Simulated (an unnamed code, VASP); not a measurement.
# SiTe2: VASP beside the unnamed code

Wanted: the spread between two codes on one cell, functional and k mesh. The cell is taken from a series of runs on this material, whose earlier steps may have relaxed, scaled, displaced or heated it; both programs get it as it stands.

Main program and level: unnamed code; plane waves, with VASP 6.6.1 beside it; PBE.

## (1) The structure

The cell holds 3 atoms: 1 Si and 2 Te. Its edges and angles: a = 3.578 Å, b = 3.498 Å, c = 31.000 Å, α = 90.0°, β = 90.0°, γ = 120.8°. Vacuum lies along c.

## (2) the unnamed code: zone-centre phonons, PBE

The unnamed code runs on its PAW soft_1 files.

Second derivatives magnify differences that forces hide, and they need a tight electronic threshold.

Input file input.yaml:

```yaml
crystal:
  lattice:
    - [3.57804124, 0.0, 0.0]
    - [-1.78902062, 3.0057143713, 0.0]
    - [0.0, 0.0, 31.0]
  atoms:
    - { symbol: Si, position: [0.3285341589, 0.6570683179, 0.3225806452] }
    - { symbol: Te, position: [0.6690662538, 0.3381325078, 0.3846683053] }
    - { symbol: Te, position: [0.6690662538, 0.3381325078, 0.2604929851] }
  periodic: [true, true, false]
kpoints:
  mp_grid: { grid: [15, 15, 1] }
hamiltonian:
  xc: pbe
  pseudopotentials: { kind: paw, paw: { folder: soft_1 } }
scf:
  occupations: { method: methfessel_paxton, width: 0.2 }
output:
  eigenvalues: true
phonons:
  method: dfpt
```

Launch:

```sh
$ dft run input.yaml --threads 4 --pin off --max-ram 16384MiB --backend cpu --events-out ev --progress --plain --runs-dir out
```

Numbers of over 12 decimals in the logs are rounded to 6 here.

What it wrote:

```text
Warning: crystal.symmetry: narrowed to the stabiliser of the run's FFT grids — unitary ops 4 → 2. A phonons.method: dfpt run fills in the rows of the dynamical matrix that it does not solve by its symmetry operations, which is exact only for operations that map its FFT grids onto themselves: filled in by any other, the frequencies could depend on the order in which like atoms are typed, or, by more than the grids' own error, on where the crystal sits among the grids' points. Excluded: 2 operations. The run can therefore solve more perturbations, solve them on more k-points, or both, and cost more. [rest of the remark cut]
Engine: dft, aarch64-unknown-linux-gnu
Pseudopotentials: kind: paw
Pseudopotential: Si, paw, valence charge 4, recommended cutoff 420 eV (normal), soft_1/Si.paw
Pseudopotential: Te, paw, valence charge 16, recommended cutoff 420 eV (normal), soft_1/Te.paw
Functional definition: PBE
  parameter kappa = 0.804
  parameter beta = 0.066725
  exchange = pbe_x(kappa = kappa, mu = beta*pi^2/3)
  correlation = pbe_c(beta = beta)
Crystal: 3 atoms, lattice volume = 333.392 Å³
Basis set: ecut = 420 eV, 6453 PW (Γ), exchange–correlation on 48×48×432 points (8 copies of the dense FFT grid, shifted against one another)
Bands: 22, of which v1, the nominal top of the filled ones, is band 18 counted from 1 (17 counted from 0)
Symmetry: 4 space group operations
k-points: 64 of 225 (irreducible under 2 space group operations, time reversal used)
Non-local potential: Si, projectors of the file, l = 0: 2, l = 1: 2, l = 2: 1
Non-local potential: Te, projectors of the file, l = 0: 2, l = 1: 2, l = 2: 2, l = 3: 1
PAW form: soft (Blöchl's): semilocal exchange-correlation on the pseudo side does not see the compensation charge
PAW one-centre angular grid: Si, 110 points (default); XC on 64 Gauss nodes
PAW one-centre angular grid: Te, 590 points (default); XC on 64 Gauss nodes
Initial density: superposition of atomic densities (neutral atoms: chi_scale 0, normalization atom)
Initial wavefunctions: pseudopotential atomic-orbital guess
Functional: x = pbe(κ = 0.804, μ = 0.219515), c = pbe(β = 0.066725)
iter 1 solved again at ethr=1.86e-3 eV; its pass at ethr=3.10e-3 eV (dr2=6.69e-1 eV) is discarded
SCF iter   1: F=—  HF=-14595.135947 eV  |F-HF|=—  |Δ(HF+E_count)|=         —  Δρ=8.49e-3  dr2=7.00e-1  ethr=1.86e-3  ⟨swp⟩=1.5  Hψ=13227  notcnv=0
preconditioner: auto → LDOS  [metal: Δε(μ)=0.059 eV  Ē_g=8.050 eV  σ=0.200 eV  W_gap=0.24  n_scr=18 (ndim 8)  ℏωp=8.1 eV  f_vac=0.730  D(μ)=1.34/eV (n_scr^D=8)  β→1.0]
SCF iter   2: F=—  HF=-14595.080939 eV  |F-HF|=—  |Δ(HF+E_count)|=   5.50e-2  S|Δr|=    0.00e0  Δρ=4.13e-3  dr2=3.48e-1  ethr=1.86e-3  ⟨swp⟩=4.9  Hψ=3673  notcnv=0  defer=4
SCF iter   3: F=—  HF=-14595.027605 eV  |F-HF|=—  |Δ(HF+E_count)|=   5.33e-2  S|Δr|=    0.00e0  Δρ=1.35e-3  dr2=1.92e-2  ethr=9.67e-4  ⟨swp⟩=3.9  Hψ=3495  notcnv=0  defer=11
SCF iter   4: F=—  HF=-14595.024202 eV  |F-HF|=—  |Δ(HF+E_count)|=   3.40e-3  S|Δr|=    0.00e0  Δρ=2.19e-4  dr2=3.21e-4  ethr=5.35e-5  ⟨swp⟩=3.7  Hψ=2908  notcnv=0  defer=9
SCF iter   5: F=—  HF=-14595.024254 eV  |F-HF|=—  |Δ(HF+E_count)|=   5.17e-5  S|Δr|=    0.00e0  Δρ=3.51e-5  dr2=3.37e-6  ethr=8.91e-7  ⟨swp⟩=3.8  Hψ=2965  notcnv=0  defer=9
SCF iter   6: F=—  HF=-14595.024302 eV  |F-HF|=—  |Δ(HF+E_count)|=   4.81e-5  S|Δr|=    0.00e0  Δρ=6.43e-6  dr2=1.58e-7  ethr=9.37e-9  ⟨swp⟩=3.6  Hψ=3302  notcnv=0  defer=9
SCF iter   7: F=—  HF=-14595.024302 eV  |F-HF|=—  |Δ(HF+E_count)|=   1.34e-7  S|Δr|=    0.00e0  Δρ=1.40e-6  dr2=6.73e-9  ethr=4.40e-10  ⟨swp⟩=3.3  Hψ=3133  notcnv=0  defer=9
SCF iter   8: F=—  HF=-14595.024302 eV  |F-HF|=—  |Δ(HF+E_count)|=   1.88e-8  S|Δr|=    0.00e0  Δρ=4.47e-7  dr2=6.87e-10  ethr=1.87e-11  ⟨swp⟩=3.5  Hψ=3292  notcnv=0  defer=9
SCF iter   9: F=—  HF=-14595.024302 eV  |F-HF|=—  |Δ(HF+E_count)|=   1.93e-9  S|Δr|=    0.00e0  Δρ=8.35e-8  dr2=1.95e-11  ethr=1.91e-12  ⟨swp⟩=3.2  Hψ=3125  notcnv=0  defer=9
SCF iter  10: F=-14595.024302 eV  HF=-14595.024302 eV  |F-HF|=1.42e-10  |Δ(HF+E_count)|=  9.53e-10  S|Δr|=    0.00e0  Δρ=1.89e-8  dr2=8.85e-13  ethr=1.00e-12  ⟨swp⟩=16.1  Hψ=11837  notcnv=0
SCF 1 converged in 10 iterations: F = -14595.024302 eV  dr2 = 8.85e-13
  greatest PAW one-centre occupation: 0.998 electrons in one spin orbital (limit 2), on the Te atom at site 2 (counted from 0), in its partial waves of l = 2
DFPT response loops at Γ: preconditioner auto → none (partly filled bands, converged f_vac=0.735); β = 0.50; Broyden in place of MSR1
SCF converged after 10 iterations
Stability not checked: this state was not tested for a lower state beside it, because cold or Methfessel-Paxton smearing, or corrected tetrahedra, fill the levels in a way that the test cannot read (fill_not_monotonic; see scf.lower_state_search)
Free energy (F): -14595.024302 eV
Harris-Foulkes:  -14595.024302 eV  (|F-HF|=1.42e-10)
Internal energy: -14595.027501 eV  (E = F + TS)
E sigma→0 (E₀):  -14595.025102 eV
Entropy (-TS):   0.003199 eV (1.066 meV/atom)
Fermi energy:    -4.672086 eV
Step filling:    the computed levels leave a gap of 0.0518 eV = 0.3 smearing widths at the electron count; against every level under it full and every level over it empty, smearing changes F+E_penalty+E_count by +1.477 meV and its σ→0 estimate by +0.677 meV
--- Per-component energies (eV) ---
  E_band       = -989.443104
  E_kinetic    = 383.572619
  E_local      = -64101.801356  (includes V_loc(G=0)·N_el)
  E_nonlocal   = 152.521549
  E_hartree    = 31808.204811
  E_xc         = -301.394034
  E_vxc        = -251.444863  (∫ρ·V_xc dr)
  E_paw        = -9850.904549  (= ΣΔE_a)
  E_vpaw       = -788.700838  (= ΣTr[D̂ρ^β])
  E_aug_tail   = 0.000223  (compensation charges beyond the density's cutoff)
  E_ewald      = 27314.773236
  E_smearing   = 0.003199  (= −TS)
  E_closure    = -0.000000  (closes the sum)
  Σ components = -14595.024302   (vs F -14595.024302, Δ=0.00e0)
--- Band table (eV; the first three rows and the last of 64) ---
  k-point 0: bands = [... 14 lower, -4.1595, -3.7653, -3.5864, -2.9899, -2.6939, -1.0481, -0.9436, -0.7927]
  k-point 1: bands = [... 14 lower, -4.5826, -4.3470, -3.2577, -3.2430, -3.1233, -1.2336 (-1.2336°), -0.8922, -0.6731]
  k-point 2: bands = [... 14 lower, -5.8215, -4.7802, -4.4054, -3.4624, -3.1566, -1.7808, -0.6079, -0.4517]
  k-point 63: bands = [... 14 lower, -8.8164, -8.1474, -6.6215, -5.8690, -4.7072, -2.6278, -0.6867, -0.5003]
  ° read free of the cell's end (the report's vacuum.weakly_bound_levels)
--- Phonons (Γ-DFPT): 9 representative perturbations + reference, on 64 of 225 k-points (Σ response iterations 33) ---
  ASR residual: 3.759e-5 → 0.000e0 eV/Å²; symmetrization residual: 1.033e-5 eV/Å²
  The last average, over the group as it would stand without the narrowing to the FFT grids, took up to 1.094e-6 eV/Å² of the zone centre's force constants
  ASR residual per site (eV/Å²): 2.69e-5 3.68e-5 3.76e-5
  Γ frequencies (cm⁻¹): 0.00 0.00 0.00 60.42 62.35 123.27 159.82 167.71 172.09
  non-analytic LO–TO correction: not included (Born effective charges unavailable; polar crystals: no LO–TO splitting at Γ)
```

Run time: 1.8 min. Hardware: 4 threads of Arm Neoverse V2, shared host; peak memory 1.7 GiB.

In the SCF lines HF is the Harris–Foulkes energy and dr2 the Hartree energy of the density residual, in eV; the loop may stop once dr2 is under the threshold and the program's other checks hold. Hψ counts applications of the Hamiltonian.

(Part 1 of 2 ends here.)

[Lines on the potential files, build, host, timing and source positions are cut from VASP's logs without a mark.]

[Logs are printed without paths, hosts, clocks, repeated set-up lines and the standing remarks that a program may print on its own settings, such as how far it seeks lower states.]

[Hosts, paths, dates, database ids (printed as entryN), source tags and the programs' standing remarks are cut or masked in the printed files.]

[VASP runs that did not converge can be left out without a line of their own.]
